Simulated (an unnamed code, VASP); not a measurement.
# Cross-check of AlAs between VASP and the unnamed code, part 2 of 2

Aim: how closely do two programs agree when they are given the same cell, functional and k mesh? The cell is taken from a series of runs on this material, whose earlier steps may have relaxed, scaled, displaced or heated it; both programs get it as it stands.

VASP 6.6.1 and the unnamed code.

So far: The structure; VASP: zone-centre phonons, PBEsol.

## 3. The unnamed code: zone-centre phonons, PBEsol

Level of this step: the unnamed code beside VASP: Kohn-Sham DFT, plane waves, PBEsol (unnamed code).

The unnamed code runs on its PAW soft_1 files.

The same cell, functional and mesh now go to the unnamed code, which takes its cutoff from its data sets.

Contents of input.yaml:

```yaml
crystal:
  lattice:
    - [3.9056259669, 0.0, 0.0]
    - [-1.9528129835, 3.382371305, 0.0]
    - [0.0, 0.0, 24.7]
  atoms:
    - { symbol: Al, position: [0.3333333333, 0.6666666667, 0.4165586114] }
    - { symbol: As, position: [0.6666666667, 0.3333333333, 0.3931579878] }
  periodic: [true, true, false]
kpoints:
  mp_grid: { grid: [9, 9, 1] }
hamiltonian:
  xc: pbesol
  pseudopotentials: { kind: paw, paw: { folder: soft_1 }, xc_functional: pbe }
scf:
  occupations: { method: fixed }
output:
  eigenvalues: true
phonons:
  method: dfpt
```

Launch:

```console
dft run input.yaml --threads 4 --pin off --max-ram 16384MiB --backend cpu --events-out ev --progress --plain --runs-dir out
```

Numbers of over 12 decimals in the logs are rounded to 6 here.

Log:

```text
Engine: dft, aarch64-unknown-linux-gnu
Pseudopotentials: kind: paw
Pseudopotential: Al, paw, valence charge 3, recommended cutoff 420 eV (normal), soft_1/Al.paw
Pseudopotential: As, paw, valence charge 15, recommended cutoff 420 eV (normal), soft_1/As.paw
Functional definition: PBEsol
  exchange = pbesol_x
  correlation = pbesol_c
Crystal: 2 atoms, lattice volume = 326.294 Å³
Basis set: ecut = 420 eV, 6479 PW (Γ), exchange–correlation on 54×54×360 points (8 copies of the dense FFT grid, shifted against one another)
Bands: 13, of which v1, the nominal top of the filled ones, is band 9 counted from 1 (8 counted from 0)
Symmetry: 6 space group operations
k-points: 25 of 81 (irreducible under 2 space group operations, time reversal used)
Non-local potential: Al, projectors of the file, l = 0: 2, l = 1: 2, l = 2: 1
Non-local potential: As, projectors of the file, l = 0: 2, l = 1: 2, l = 2: 3, l = 3: 1
PAW form: soft (Blöchl's): semilocal exchange-correlation on the pseudo side does not see the compensation charge
PAW frozen core: Al, regenerated for the run's functional, and the local potential with it (the file was generated under x = pbe(κ = 0.804, μ = 0.219515), c = pbe(β = 0.066725))
PAW frozen core: As, regenerated for the run's functional, and the local potential with it (the file was generated under x = pbe(κ = 0.804, μ = 0.219515), c = pbe(β = 0.066725))
PAW one-centre angular grid: Al, 110 points (default); XC on 64 Gauss nodes
PAW one-centre angular grid: As, 590 points (default); XC on 64 Gauss nodes
Initial density: superposition of atomic densities (neutral atoms: chi_scale 0, normalization atom)
Initial wavefunctions: pseudopotential atomic-orbital guess
Functional: x = pbesol(κ = 0.804, μ = 0.123457), c = pbesol(β = 0.046)
SCF iter   1: F=—  HF=-5337.858669 eV  |F-HF|=—  |Δ(HF+E_count)|=         —  Δρ=1.70e-2  dr2=2.07e0  ethr=3.10e-3  ⟨swp⟩=6.6  Hψ=1990  notcnv=0  defer=46
preconditioner: auto → none  [insulator: Δε(μ)=2.691 eV  Ē_g=9.634 eV  n_scr=12 (ndim 8)  ℏωp=5.8 eV  f_vac=0.770  ε∞_Penn≈1.4]
SCF iter   2: F=—  HF=-5337.534602 eV  |F-HF|=—  |Δ(HF+E_count)|=   3.24e-1  Δρ=9.20e-3  dr2=1.62e0  ethr=3.10e-3  ⟨swp⟩=5.0  Hψ=955  notcnv=0  defer=49
SCF iter   3: F=—  HF=-5337.324567 eV  |F-HF|=—  |Δ(HF+E_count)|=   2.10e-1  Δρ=5.76e-3  dr2=4.34e-1  ethr=3.10e-3  ⟨swp⟩=4.2  Hψ=938  notcnv=0  defer=48
SCF iter   4: F=—  HF=-5337.249544 eV  |F-HF|=—  |Δ(HF+E_count)|=   7.50e-2  Δρ=2.71e-3  dr2=6.27e-2  ethr=2.41e-3  ⟨swp⟩=2.4  Hψ=473  notcnv=0  defer=48
SCF iter   5: F=—  HF=-5337.238222 eV  |F-HF|=—  |Δ(HF+E_count)|=   1.13e-2  Δρ=5.50e-4  dr2=8.69e-4  ethr=3.48e-4  ⟨swp⟩=3.0  Hψ=545  notcnv=0  defer=50
SCF iter   6: F=—  HF=-5337.238167 eV  |F-HF|=—  |Δ(HF+E_count)|=   5.42e-5  Δρ=1.15e-4  dr2=7.48e-5  ethr=4.83e-6  ⟨swp⟩=3.2  Hψ=669  notcnv=0  defer=50
SCF iter   7: F=—  HF=-5337.238163 eV  |F-HF|=—  |Δ(HF+E_count)|=   4.95e-6  Δρ=2.39e-5  dr2=1.11e-6  ethr=4.15e-7  ⟨swp⟩=2.9  Hψ=473  notcnv=0  defer=50
SCF iter   8: F=—  HF=-5337.238166 eV  |F-HF|=—  |Δ(HF+E_count)|=   3.19e-6  Δρ=5.87e-6  dr2=3.84e-7  ethr=6.16e-9  ⟨swp⟩=3.1  Hψ=625  notcnv=0  defer=50
SCF iter   9: F=—  HF=-5337.238166 eV  |F-HF|=—  |Δ(HF+E_count)|=   7.19e-8  Δρ=4.02e-7  dr2=1.62e-9  ethr=2.13e-9  ⟨swp⟩=2.3  Hψ=429  notcnv=0  defer=50
SCF iter  10: F=-5337.238166 eV  HF=-5337.238166 eV  |F-HF|=1.82e-12  |Δ(HF+E_count)|=  1.21e-10  Δρ=1.28e-7  dr2=5.27e-11  ethr=1.00e-12  ⟨swp⟩=18.8  Hψ=4063  notcnv=0
SCF 1 converged in 10 iterations: F = -5337.238166 eV  dr2 = 5.27e-11
  Residual-converged pass: ⟨swp⟩=1.1  Hψ=428  notcnv=0  max |occ|·‖R‖ = 7.1e-9 eV (tolerance 1.0e-8 eV)  dr2=5.27e-11  dr2_onsite=7.60e-11  max |Δocc| = 0.0e0
  greatest PAW one-centre occupation: 0.999 electrons in one spin orbital (limit 2), on the As atom at site 1 (counted from 0), in its partial waves of l = 2
DFPT response loops at Γ: preconditioner auto → none (the input reference at scf.mixing.eps_inf says where Resta's filter doesn't serve); β = 0.50; Broyden in place of MSR1
SCF converged after 10 iterations
Free energy (F): -5337.238166 eV
Harris-Foulkes:  -5337.238166 eV  (|F-HF|=1.82e-12)
Internal energy: -5337.238166 eV  (E = F + TS)
E sigma→0 (E₀):  -5337.238166 eV
Fermi energy:    -5.235164 eV
--- Per-component energies (eV) ---
  E_band       = -467.228064
  E_kinetic    = 120.134675
  E_local      = -14572.079478  (includes V_loc(G=0)·N_el)
  E_nonlocal   = -381.329376
  E_hartree    = 7292.300342
  E_xc         = -106.532915
  E_vxc        = -101.858597  (∫ρ·V_xc dr)
  E_paw        = -2427.933315  (= ΣΔE_a)
  E_vpaw       = -116.696054  (= ΣTr[D̂ρ^β])
  E_aug_tail   = -0.000010  (compensation charges beyond the density's cutoff)
  E_ewald      = 4737.216341
  E_core_change = 0.985569  (= ΣΔE_core)
  E_smearing   = -0.000000  (= −TS)
  E_closure    = -0.000000  (closes the sum)
  Σ components = -5337.238166   (vs F -5337.238166, Δ=0.00e0)
--- Band table (eV; the first three rows and the last of 25) ---
  k-point 0: bands = [... 5 lower, -16.2349, -7.5390, -5.3630, -5.3630, -2.9048, -1.3829 (-1.3833°), -0.2818, 0.0003]
  k-point 1: bands = [... 5 lower, -16.1232, -7.4635, -6.2499, -5.5595, -2.4956, -1.0317 (-1.0324°), -0.2212, 0.0440]
  k-point 2: bands = [... 5 lower, -15.8079, -8.0524, -6.8280, -5.9727, -2.2312, -1.3627 (-1.3627°), 0.1366, 0.5848]
  k-point 24: bands = [... 5 lower, -15.1438, -9.5311, -7.4899, -5.9798, -2.4362, -0.0208 (-0.0208°), 0.2915, 1.0683]
  ° read free of the cell's end (the report's vacuum.weakly_bound_levels)
--- Phonons (Γ-DFPT): 4 representative perturbations + reference, on 25 of 81 k-points (Σ response iterations 13) ---
  k mesh reduced under 2 symmetry operations, with k and −k counted as one. Each operation leaves every solved perturbation unchanged. A smaller set is not used because it would not reduce the number of displacements times k-points to solve
  ASR residual: 2.447e-4 → 0.000e0 eV/Å²; symmetrization residual: 2.909e-5 eV/Å²
  ASR residual per site (eV/Å²): 4.17e-5 2.45e-4
  Γ frequencies (cm⁻¹): 0.00 0.00 0.00 179.01 434.43 434.43
  non-analytic LO–TO correction: not included (Born effective charges unavailable; polar crystals: no LO–TO splitting at Γ)
```

It took 16 s on 4 threads of Arm Neoverse V1, shared host; peak memory 0.87 GiB.

The column dr2 measures how far the density is from self-consistency, as an energy; F and HF (Harris–Foulkes) agree once it is small.

## 4. Comparison

Known differences besides the potentials themselves: fixed occupations in the unnamed code, narrow Gaussian smearing in VASP; the unnamed code cuts the interaction across the vacuum, VASP repeats the sheet with a dipole correction (LDIPOL); the data sets hold 18 valence electrons in the unnamed code (on its PAW soft_1 files) and 8 in VASP; the cutoff is 420 eV in the unnamed code and 500 eV in VASP; the unnamed code makes its cores anew for this functional, VASP keeps those of its PBE data sets. Total energies have different zeros and are not compared.

Both answers:

```tsv
quantity	unnamed code	VASP	difference
frequency 1 of the sorted lists (cm⁻¹)	0.0	-104.4	+104.4
```

That frequency is where the two lists differ most. Here are all the zone-centre modes by rising frequency (cm⁻¹; imaginary ones negative). Three are rigid translations and should lie at zero:

```tsv
program	modes
unnamed code	0.0, 0.0, 0.0, 179.0, 434.4, 434.4
VASP	-104.4, 0.0, 0.0, 181.7, 437.4, 437.4
```

Not compared: the zone-centre modes one by one (VASP has an acoustic mode far from zero). Where the cell holds vacuum, a pressure given here is an average over it and none of the material.

## 5. Other set-ups

Further runs change the set-up of one program: the unnamed code's method, potentials or start, or VASP's data sets, cutoff or form of LDA. The table gives that difference for each run.

```tsv
run	frequency 1 of the sorted lists (cm⁻¹)
as above	104
VASP with the data sets Al and As_d and a cutoff of 600 eV	175
```

## 6. Summary of results

| Quantity | Value |
| --- | --- |
| difference in frequency 1 of the sorted lists (zone-centre phonons, PBEsol) | 104 cm⁻¹ |

What this shows: The difference in frequency 1 of the sorted lists is 104 cm⁻¹ (zone-centre phonons, PBEsol). The data sets hold unlike numbers of valence electrons (18 in the unnamed code and 8 in VASP), so part of the differences may come from the potentials. Zone-centre phonons, PBEsol, VASP with the data sets Al and As_d and a cutoff of 600 eV: the difference in frequency 1 of the sorted lists goes from 104 to 175 cm⁻¹. How closely two codes agree says nothing of how well the functional describes the real material.

## A fault in the set-up: the dipole correction in a response run

The main run discussed here is shown in an earlier part, not in this one.

The input of VASP's phonon run of AlAs at PBEsol with ENCUT = 500 combines linear response (IBRION = 8) with the dipole correction (LDIPOL). VASP doesn't warn of that, but in this version the combination can spoil the modes that move atoms along the normal. The modes show it: a free slab can be moved in any direction at no cost, so three of them must be zero, yet only two lie within 10 cm⁻¹ of zero.

The rerun leaves the dipole correction out. Changes to INCAR:

```diff
-LDIPOL = .TRUE.
-IDIPOL = 3
-DIPOL = 0.5 0.5 0.405
-LVHAR = .TRUE.
```

The runs of the test:

| run | LDIPOL |
| --- | --- |
| first run | on |
| rerun | off |
| finite displacements | on |

The modes in cm⁻¹, with imaginary ones negative and each column sorted, so that a row need not be the same vibration throughout:

| no. | first run | rerun | finite displacements | unnamed code, unchanged |
| --- | --- | --- | --- | --- |
| 1 | -104.4 | 0.0 | 0.0 | 0.0 |
| 2 | 0.0 | 0.0 | 0.0 | 0.0 |
| 3 | 0.0 | 0.0 | 0.0 | 0.0 |
| 4 | 181.7 | 177.6 | 177.7 | 179.0 |
| 5 | 437.4 | 437.4 | 437.4 | 434.4 |
| 6 | 437.4 | 437.4 | 437.4 | 434.4 |

Finite displacements (IBRION = 6) are an independent check, and do work with the dipole correction. Row by row, the rerun and that check differ by at most 0.2 cm⁻¹. Differences are taken before rounding. The first run was on 2 MPI ranks of Intel Xeon Platinum 8559C (Emerald Rapids), shared host. The new runs used another build of VASP 6.6.1, on 2 MPI ranks of AMD EPYC (Zen 3) in a virtual machine, shared host.

The same test was made on these other runs of the study (modes are numbered from the lowest):

| run | quantity | first | rerun |
| --- | --- | --- | --- |
| PBEsol phonon run, Al + As_d | mode 1 (cm⁻¹) | -174.9 | -0.2 |
|  | mode 4 (cm⁻¹) | 292.1 | 178.8 |

The run with the data sets Al and As_d had the dipole correction on too, so the difference in frequency given for it above doesn't measure what the data sets change. Row by row, its rerun and the unnamed code differ by at most 0.3 cm⁻¹.

Row by row, the first run and the rerun differ most at no. 1 (-104.4 against 0.0 cm⁻¹). Row by row, the rerun and the unnamed code differ by at most 3.0 cm⁻¹. These values supersede the first ones. Other numbers and conclusions that rest on the first run may be off too.

[Lines on the potential files, build, host, timing and source positions are cut from VASP's logs without a mark.]

[Logs are printed without paths, hosts, clocks, repeated set-up lines and the standing remarks that a program may print on its own settings, such as how far it seeks lower states.]

[Hosts, paths, dates, database ids (printed as entryN), source tags and the programs' standing remarks are cut or masked in the printed files.]

[VASP runs that did not converge can be left out without a line of their own.]
